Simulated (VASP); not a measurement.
# Ga3Sb (P1) in VASP: single point with PBE

Aim: the single point of Ga3Sb with PBE.

Everything below comes from runs of VASP 6.6.1. Logs are shortened: lines on timing, memory, paths and dates and some standing lists are left out, and cuts for length are marked.

## (1) The structure

The typed cell holds 8 atoms: a = 4.067 Å, b = 5.069 Å, c = 8.621 Å, α = 90.89°, β = 91.63°, γ = 93.30°.

The cell was built by a generator and needn't be a form met in nature.

## (2) Single point, PBE

File INCAR:

```
PREC = Normal
ENCUT = 520
EDIFF = 1E-5
ISMEAR = 0
SIGMA = 0.15
LREAL = Auto
LASPH = T
NELM = 80
ALGO = Fast
ISIF = 2
LWAVE = F
LCHARG = F
GGA = PE
```

File KPOINTS:

```
Automatic mesh
0
Gamma
  6 5 3
```

File POSCAR:

```
Ga3Sb
1.0
    4.0665790000      0.0000000000      0.0000000000
   -0.2914360000      5.0602630000      0.0000000000
   -0.2450110000     -0.1486870000      8.6166280000
Ga Sb
6 2
Direct
    0.0212400000      0.5102420000      0.2541380000
    0.0235190000      0.5118890000      0.7530760000
    0.4988770000      0.4855990000      0.0067220000
    0.5001400000      0.4861140000      0.5057890000
    0.0000490000      0.9116550000      0.0025900000
    0.0007100000      0.9141410000      0.5029940000
    0.5104840000      0.0573090000      0.2527900000
    0.5123140000      0.0602690000      0.7532670000
```

Potentials or basis: VASP PAW PBE potentials, release 64 (Ga_d, Sb).

The run is started by

```console
cat potpaw_PBE.64/Ga_d/POTCAR potpaw_PBE.64/Sb/POTCAR > POTCAR
mpirun -np 1 vasp_std > vasp.out
```

OUTCAR:

```text
PREC = Normal
   ENCUT = 520
   EDIFF = 1E-5
   ISMEAR = 0
   LREAL = Auto
   LASPH = T
   NELM = 80
   ISIF = 2
   GGA = PE

 ion  position               nearest neighbor table
   1  0.021  0.510  0.254-   4 2.88   7 3.01   7 3.12   7 3.32
   2  0.024  0.512  0.753-   3 2.89   8 3.00   8 3.12   8 3.32
   3  0.499  0.486  0.007-   5 2.88   2 2.89   8 3.05   7 3.06
   4  0.500  0.486  0.506-   1 2.88   6 2.89   7 3.06   8 3.06
   5  0.000  0.912  0.003-   3 2.88   7 3.00   8 3.02   7 3.09   8 3.11
   6  0.001  0.914  0.503-   4 2.89   8 3.01   7 3.02   8 3.08   7 3.10
   7  0.510  0.057  0.253-   5 3.00   1 3.01   6 3.02   4 3.06   3 3.06   5 3.09   6 3.10   1 3.12
                             1 3.32
   8  0.512  0.060  0.753-   2 3.00   6 3.01   5 3.02   3 3.05   4 3.06   6 3.08   5 3.11   2 3.12
                             2 3.32

  LATTYP: Found a triclinic cell.
 ALAT       =     4.0665790000
 B/A-ratio  =     1.6422194328
 C/A-ratio  =     2.1200603614
 COS(alpha) =     0.0054774374
 COS(beta)  =     0.0284189575
 COS(gamma) =     0.6525718267

  Lattice vectors:

 A1 = (   4.0665790000,   0.0000000000,   0.0000000000)
 A2 = (   4.3580150000,  -5.0602630000,   0.0000000000)
 A3 = (   0.2450110000,   0.1486870000,  -8.6166280000)

Analysis of symmetry for initial positions (statically):
=====================================================================
 Subroutine PRICEL returns:
 Original cell was already a primitive cell.

 Routine SETGRP: Setting up the symmetry group for a
 triclinic supercell.

 Subroutine GETGRP returns: Found  1 space group operations
 (whereof  1 operations were pure point group operations)
 out of a pool of  2 trial point group operations.

The static configuration has the point symmetry C_1 .

Analysis of symmetry for dynamics (positions and initial velocities):
=====================================================================
 Subroutine PRICEL returns:
 Original cell was already a primitive cell.

 Routine SETGRP: Setting up the symmetry group for a
 triclinic supercell.

 Subroutine GETGRP returns: Found  1 space group operations
 (whereof  1 operations were pure point group operations)
 out of a pool of  2 trial point group operations.

The dynamic configuration has the point symmetry C_1 .

 Subroutine INISYM returns: Found  1 space group operations
 (whereof  1 operations are pure point group operations),
 and found     1 'primitive' translations

----------------------------------------------------------------------------------------

                                     Primitive cell

  volume of cell :     177.3126

  direct lattice vectors                    reciprocal lattice vectors
     4.066579000  0.000000000  0.000000000     0.245906940  0.014162532  0.007236670
    -0.291436000  5.060263000  0.000000000     0.000000000  0.197618187  0.003410064
    -0.245011000 -0.148687000  8.616628000     0.000000000  0.000000000  0.116054679

  length of vectors
     4.066579000  5.068648397  8.621392945     0.246420718  0.197647607  0.116054679

  position of ions in fractional coordinates (direct lattice)
     0.021240000  0.510242000  0.254138000
     0.023519000  0.511889000  0.753076000
     0.498877000  0.485599000  0.006722000
     0.500140000  0.486114000  0.505789000
     0.000049000  0.911655000  0.002590000
     0.000710000  0.914141000  0.502994000
     0.510484000  0.057309000  0.252790000
     0.512314000  0.060269000  0.753267000

  ion indices of the primitive-cell ions
   primitive index   ion index
                 1           1
                 2           2
                 3           3
                 4           4
                 5           5
                 6           6
                 7           7
                 8           8

----------------------------------------------------------------------------------------

 KPOINTS: Automatic mesh

Automatic generation of k-mesh.
 Grid dimensions read from file:
 generate k-points for:    6    5    3

 Generating k-lattice:

  Cartesian coordinates                     Fractional coordinates (reciprocal lattice)
     0.040984490  0.002360422  0.001206112     0.166666667 -0.000000000  0.000000000
     0.000000000  0.039523637  0.000682013     0.000000000  0.200000000  0.000000000
     0.000000000  0.000000000  0.038684893     0.000000000  0.000000000  0.333333333

  Length of vectors
     0.041070120  0.039529521  0.038684893

  Shift w.r.t. Gamma in fractional coordinates (k-lattice)
     0.000000000  0.000000000  0.000000000

 Subroutine IBZKPT returns following result:
 ===========================================

 Found     46 irreducible k-points:

 Following reciprocal coordinates:
            Coordinates               Weight
  0.000000  0.000000  0.000000      1.000000
  0.166667  0.000000  0.000000      2.000000
  0.333333  0.000000  0.000000      2.000000
  0.500000  0.000000 -0.000000      1.000000
  0.000000  0.200000 -0.000000      2.000000
  0.166667  0.200000  0.000000      2.000000
[... 16 lines left out ...]
  0.000000  0.200000  0.333333      2.000000
  0.166667  0.200000  0.333333      2.000000
 [... further k-points ...]
   k-points           NKPTS =     46   k-points in BZ     NKDIM =     46   number of bands    NBANDS=     52
   number of dos      NEDOS =    301   number of ions     NIONS =      8
   total plane-waves  NPLWV =  32256
   dimension x,y,z NGX =    24 NGY =   28 NGZ =   48
   dimension x,y,z NGXF=    48 NGYF=   56 NGZF=   96
   ions per type =               6   2
   NGX,Y,Z   is equivalent  to a cutoff of   9.81,  9.18,  9.26 a.u.
   NGXF,Y,Z  is equivalent  to a cutoff of  19.62, 18.37, 18.51 a.u.
 SYSTEM =  unknown system
   PREC   = normal    normal or accurate (medium, high low for compatibility)
   ISTART =      0    job   : 0-new  1-cont  2-samecut
   ICHARG =      2    charge: 1-file 2-atom 10-const
   ISPIN  =      1    spin polarized calculation?
   LNONCOLLINEAR =      F non collinear calculations
   LSORBIT =      F    spin-orbit coupling
   LASPH  =      T    aspherical Exc in radial PAW
   ENCUT  =  520.0 eV  38.22 Ry    6.18 a.u.   7.56  9.42 16.03*2*pi/ulx,y,z
   NELM   =     80;   NELMIN=  2; NELMDL= -5     # of ELM steps
   EDIFF  = 0.1E-04   stopping-criterion for ELM
   LREAL  =      T    real-space projection
   EDIFFG = 0.1E-03   stopping-criterion for IOM
   NSW    =      0    number of steps for IOM
   IBRION =     -1    ionic relax: 0-MD 1-quasi-New 2-CG
   NFREE  =      0    steps in history (QN), initial steepest desc. (CG)
   ISIF   =      2    stress and relaxation
   ISYM   =      2    0-nonsym 1-usesym 2-fastsym
   POTIM  = 0.5000    time-step for ionic-motion
   TEBEG  =    0.0;   TEEND  =   0.0 temperature during run
   PSTRESS=    0.0 pullay stress
   NELECT =      88.0000    total number of electrons
   NUPDOWN=      -1.0000    fix difference up-down
   EMIN   =  10.00;   EMAX   =-10.00  energy-range for DOS
   EFERMI =   0.00;   METHOD = LEGACY
   ISMEAR =     0;   SIGMA  =   0.15  broadening in eV -4-tet -1-fermi 0-gaus
   EFERMI_NEDOS =   21; number of points for ismear=-14 and -15
   IALGO  =     68    algorithm
   IMIX   =      4    mixing-type and parameters
     AMIX     =   0.40;   BMIX     =  1.00
     AMIX_MAG =   1.60;   BMIX_MAG =  1.00
  volume/ion in A,a.u.               =      22.16       149.57
  Fermi-wavevector in a.u.,A,eV,Ry     =   1.296152  2.449372 22.857914  1.680009
  Thomas-Fermi vector in A             =   2.427626
   LORBIT       =      0    0 simple, 1 ext, 2 COOP (PROOUT), +10 PAW based schemes
   GGA     = PE    functional components
   LHFCALC =     F    Hartree Fock is set to
   AEXX    =    0.0000 exact exchange contribution
   IVDW    =     0    specifies the selected vdW correction
   LEPSILON=     F    determine dielectric tensor
   LRPA    =     F    only Hartree local field effects (RPA)
 non-spin polarized calculation
 RMM-DIIS sequential band-by-band and
 Gauss-broadening in eV      SIGMA  =   0.15
  energy-cutoff  :      520.00
  volume of cell :      177.31
 maximum number of plane-waves:      4802
   NGX = 15   NGY = 19   NGZ = 33

 number of electron      88.0000143 magnetization

 Free energy of the ion-electron system (eV)
  ---------------------------------------------------
  ext. energy  EPLUGINS =         0.00000000
  ---------------------------------------------------
  free energy    TOTEN  =       -25.21278531 eV

  energy without entropy =      -25.17238033  energy(sigma->0) =      -25.19258282

 E-fermi :   5.8933     XC(G=0): -10.4435

 val. band max:        5.8764804022   @ k =   0.1667  -0.4000   0.3333
 cond. band min:       5.8937668165   @ k =  -0.1667   0.0000   0.3333
 fundamental gap:      0.0172864143
 Fermi energy:         5.8932901402

 k-point     1 :       0.0000    0.0000    0.0000
  band No.  band energies     occupation
      1      -9.1381      2.00000
      2      -9.1026      2.00000
      3      -9.0776      2.00000
      4      -9.0696      2.00000
      5      -9.0667      2.00000
      6      -9.0529      2.00000
[... 44 lines left out ...]
     51      10.0141      0.00000
     52      10.4192      0.00000

 k-point     2 :       0.1667    0.0000    0.0000
  band No.  band energies     occupation
      1      -9.1189      2.00000
      2      -9.0855      2.00000
      3      -9.0705      2.00000
      4      -9.0634      2.00000
      5      -9.0627      2.00000
      6      -9.0380      2.00000
[... 44 lines left out ...]
     51       9.2017      0.00000
     52       9.4217      0.00000

 k-point     3 :       0.3333    0.0000    0.0000
  band No.  band energies     occupation
      1      -9.0695      2.00000
      2      -9.0664      2.00000
      3      -9.0520      2.00000
      4      -9.0513      2.00000
      5      -9.0484      2.00000
      6      -9.0403      2.00000
[... 44 lines left out ...]
     51       8.4007      0.00000
     52       8.9050      0.00000
[... 1046 lines left out ...]
 k-point    23 :       0.0000    0.2000    0.3333
  band No.  band energies     occupation
      1      -9.1186      2.00000
      2      -9.0811      2.00000
      3      -9.0755      2.00000
      4      -9.0626      2.00000
      5      -9.0517      2.00000
      6      -9.0480      2.00000
[... 44 lines left out ...]
     51       9.2012      0.00000
     52       9.4218      0.00000

 k-point    24 :       0.1667    0.2000    0.3333
  band No.  band energies     occupation
      1      -9.1014      2.00000
      2      -9.0869      2.00000
      3      -9.0626      2.00000
      4      -9.0577      2.00000
      5      -9.0545      2.00000
      6      -9.0424      2.00000
[... 44 lines left out ...]
     51       9.1427      0.00000
     52       9.7788      0.00000

 [... further k-points ...]

------------------------ aborting loop because EDIFF is reached ----------------------------------------

  FORCE on cell =-STRESS in cart. coord.  units (eV):
  Direction    XX          YY          ZZ          XY          YZ          ZX
  --------------------------------------------------------------------------------------
  -------------------------------------------------------------------------------------
  Total        0.2432149     -0.5291412      0.3617327      0.4478518     -0.0008292     -0.1700589
  in kB        2.1976630     -4.7812615      3.2685768      4.0467399     -0.0074921     -1.5366335
  external PRESSURE =       0.2283261 kB  Pullay stress =       0.0000000 kB

 VOLUME and BASIS-vectors are now :
 -----------------------------------------------------------------------------
  energy-cutoff  :      520.00
  volume of cell :      177.31
      direct lattice vectors                 reciprocal lattice vectors
     4.066579000  0.000000000  0.000000000     0.245906940  0.014162532  0.007236670
    -0.291436000  5.060263000  0.000000000     0.000000000  0.197618187  0.003410064
    -0.245011000 -0.148687000  8.616628000     0.000000000  0.000000000  0.116054679

 POSITION                                       TOTAL-FORCE (eV/Angst)
 -----------------------------------------------------------------------------------
     -0.12460      2.54417      2.18981        -0.005841     -0.039125      0.006089
     -0.23805      2.47832      6.48898        -0.003487     -0.042622      0.001469
      1.88555      2.45626      0.05792         0.014244     -0.004954     -0.009562
      1.76826      2.38466      4.35820         0.009438     -0.008047     -0.004163
     -0.26612      4.61283      0.02232        -0.009902      0.021383      0.011670
     -0.38677      4.55101      4.33411        -0.013820      0.017053      0.014389
      1.99729      0.25241      2.17820        -0.002743      0.021076     -0.006501
      1.88124      0.19298      6.49062         0.012111      0.035236     -0.013391
 -----------------------------------------------------------------------------------
    total drift:                                0.023851      0.002309      0.042220

  FREE ENERGIE OF THE ION-ELECTRON SYSTEM (eV)
  ---------------------------------------------------
  free  energy   TOTEN  =       -25.2127853076 eV

  energy  without entropy=      -25.1723803308  energy(sigma->0) =      -25.19258282
```

Run time: 71 s. Hardware: 1 thread of Intel Xeon 6975P-C (Granite Rapids), shared host; peak memory 0.35 GiB.

What came out:

```
Free energy            : -25.2128 eV
Pressure               : 0.0 GPa
Largest force          : 0.043 eV/Å
Band gap on the k mesh : none (metal or under the smearing width)
```

Forces in eV/Å, atoms in the order of the input:
```
Ga  -0.006 -0.039  0.006
Ga  -0.003 -0.043  0.001
Ga   0.014 -0.005 -0.010
Ga   0.009 -0.008 -0.004
Ga  -0.010  0.021  0.012
Ga  -0.014  0.017  0.014
Sb  -0.003  0.021 -0.007
Sb   0.012  0.035 -0.013
```

Spin-orbit coupling is left out, which matters for the levels of Sb.

The «fundamental gap» in VASP's log is the distance between the sampled levels on either side of the Fermi energy, which even a metal has on a finite mesh.

A second look at the settings:

There is a warning in the output of the VASP run above:

```
You have a (more or less) 'small supercell' and for smaller cells
it is recommended to use the reciprocal-space projection scheme!
The real-space optimization is not efficient for small cells and it
is also less accurate ...
Therefore, set LREAL=.FALSE. in the INCAR file.
```

LREAL = Auto evaluates the projectors on a real-space grid. That approximation is meant to save time in large cells, and LREAL = .FALSE. avoids its error.

The run was repeated with this line in the INCAR, and nothing else changed:

```
LREAL = .FALSE.
```

The warning no longer appears.

|  | first run | second run |
| --- | --- | --- |
| energy per atom, σ → 0 (eV) | -3.1491 | -3.1490 |
| pressure (GPa) | 0.02 | 0.02 |
| largest force on an atom (eV/Å) | 0.043 | 0.040 |

Here the changes are small in absolute terms, which could only be known by checking.

Both runs used VASP 6.6.1, the later one in a build with local bug fixes. The second took 138 s on one core of an Intel Xeon 6975P-C, on a shared host.
